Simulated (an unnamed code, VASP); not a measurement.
# The cost of calculations on InP

The system is a crystal of composition InP. A run at the G₀W₀@PBE level (4 atoms, 6×6×2 k mesh) took 31 s in the unnamed code, on one NVIDIA H100 GPU and 2 threads of an AMD EPYC 7R13 (Zen 3).

Cell: 4 atoms, space group P6_3mc, edges of 4.170, 4.170 and 6.845 Å, angles of 90°, 90° and 120°, 25.77 Å³ per atom. Single points, run with the unnamed code. Settings: no spin polarisation.

| Method | Basis | k mesh | Gap (eV) | Pressure (GPa) | Largest force (eV/Å) | Wall time | Hardware | Notes |
| --- | --- | --- | --- | --- | --- | --- | --- | --- |
| PBE | PAW, 420 eV | 12×12×4 | 0.65 | 1.6 | 0.004 | 5.9 s | 2 threads, AMD EPYC 7R13 (Zen 3) | also forces, stress, bands on a path and fields on a grid |
| r²SCAN | PAW, 500 eV | 6×6×4 | 1.09 | 0.0 | 0.001 | 5.3 s | 2 threads, Arm Neoverse V2 | also forces and stress |
| HSE06 | PAW, 420 eV | 6×6×2 | 1.42 | −0.3 | 0.006 | 36 s | 4 threads, Arm Neoverse N1 | also forces and stress |
| PBE0 | PAW, 420 eV | 6×6×4 | 2.02 | −0.4 | 0.008 | 2.6 min | 2 threads, Arm Neoverse V1 | also forces, stress and bands on a path |
| G₀W₀@HSE06 | PAW, 420 eV | 6×6×2 | 1.56 | – | – | 60 s | 1 × NVIDIA H100 + 2 threads, AMD EPYC 7R13 (Zen 3) | 565 empty bands; screening to 180 eV; contour deformation |
| G₀W₀@PBE | PAW, 420 eV | 6×6×2 | 1.11 | – | – | 31 s | 1 × NVIDIA H100 + 2 threads, AMD EPYC 7R13 (Zen 3) | 565 empty bands; screening to 180 eV; contour deformation |
| G₀W₀@PBE0 | PAW, 420 eV | 6×6×2 | 1.73 | – | – | 70 s | 1 × NVIDIA H100 + 2 threads, AMD EPYC 7R13 (Zen 3) | 565 empty bands; screening to 180 eV; contour deformation |

No ratio to PBE is drawn for the higher levels, since the runs differ in hardware and settings. The 1.56 eV of G₀W₀@HSE06 is a quasiparticle gap; its starting point has 1.42 eV.

Starting cell: 4 atoms, space group P6_3mc, edges of 4.168, 4.168 and 6.840 Å, angles of 90°, 90° and 120°, 25.73 Å³ per atom. Relaxations of cell and atoms, computed with the unnamed code. Settings: no spin polarisation.

| Method | Basis | k mesh | Relaxed volume (Å³/atom) | Gap (eV) | Wall time | Hardware | Notes |
| --- | --- | --- | --- | --- | --- | --- | --- |
| PBE | PAW, 420 eV | 7×7×4 | 26.45 | 0.50 | 13 s | 2 threads, Intel Xeon at 2.7 GHz |  |
| r²SCAN | PAW, 500 eV | 7×7×4 | 25.77 | 1.10 | 17 s | 2 threads, Arm Neoverse V2 | also fields on a grid |
| HSE06 | PAW, 420 eV | 4×4×4 | 25.74 | 1.47 | 61 s | 1 × NVIDIA H100 + 2 threads, AMD EPYC 7R13 (Zen 3) |  |

No ratio to PBE is drawn for r²SCAN or HSE06, since the runs differ in hardware and settings.

The cell is the same as at the start just above. Single points, run with VASP 6.6.1. Settings: no spin polarisation.

| Method | Basis | k mesh | Gap (eV) | Pressure (GPa) | Largest force (eV/Å) | Hardware | Notes |
| --- | --- | --- | --- | --- | --- | --- | --- |
| PBE | PAW (In_d, P), 500 eV | 3×3×2 | 0.63 | 2.0 | 0.065 | 1 MPI rank, Intel Xeon Platinum 8488C (Sapphire Rapids) | also forces, stress and fields on a grid |
| r²SCAN | PAW (In_d, P), 520 eV | 8×8×4 | 1.11 | 0.0 | 0.000 | 1 MPI rank, Intel Xeon 6975P-C (Granite Rapids) | also forces, stress and bands on a path |
| PBE0 | PAW (In_d, P), 400 eV | 4×4×2 | 2.16 | −0.5 | 0.010 | 1 MPI rank, Intel Xeon Platinum 8375C (Ice Lake) | also forces, stress and fields on a grid |
| G₀W₀@LDA | PAW (In_d_GW, P_GW), 500 eV | 4×4×2 | 1.03 | – | – | 4 MPI ranks, Intel Xeon Platinum 8488C (Sapphire Rapids) | 325 bands; screening to 120 eV; PRECFOCK = Fast |

The 1.03 eV of G₀W₀@LDA is a quasiparticle gap; its starting point has 0.44 eV.

Each step of the G₀W₀@LDA run was launched with `mpirun -np 4 vasp_std > vasp.out`.

Times are wall-clock times, each measured once on a shared host, where other jobs can slow it. Other jobs may have used the GPU too. The times of the unnamed code are those of a development build of December 2026. Gaps are read on the k mesh, which can miss the band edges. Results belong to these settings; their convergence is not shown here.

A closer look at the VASP input:

There is a warning in the output of one of the VASP runs behind these results (InP, GW on LDA, 4×4×2 mesh):

```
Automatic setting of frequency mesh for GW failed. Frequency mesh
properly not suitable for determining QP energies. Consider
increasing number of kpoints.
```

The frequency grid, with NOMEGA = 50 and OMEGAMAX left to VASP, is too coarse for a Kohn–Sham gap of 0.44 eV. The warning speaks of k-points, but it appears when OMEGAMAX/NOMEGA is more than about half the Kohn–Sham gap, and a denser frequency grid ends it on the same k mesh.

The run was repeated with these lines in the INCAR, all else as before:

```
NOMEGA = 160
OMEGAMAX = 30
```

The warning no longer appears. A third run, with NOMEGA = 256, tests whether that is enough.

|  | first run | second run | third run |
| --- | --- | --- | --- |
| quasiparticle gap (eV) | 1.03 | 1.03 | 1.01 |

Here the coarse grid did little harm: the three gaps lie within 0.02 eV. That could only be known by checking. The k mesh, the bands and the response cutoff are unchanged, so this says nothing about their convergence.

All runs used VASP 6.6.1, the later ones in a build with local bug fixes that don't change this comparison.

One of the unnamed-code runs was started with `dft run input.yaml --threads 2 --pin off --max-ram 29491MiB --backend cpu --events-out ev --progress --plain --runs-dir out`.
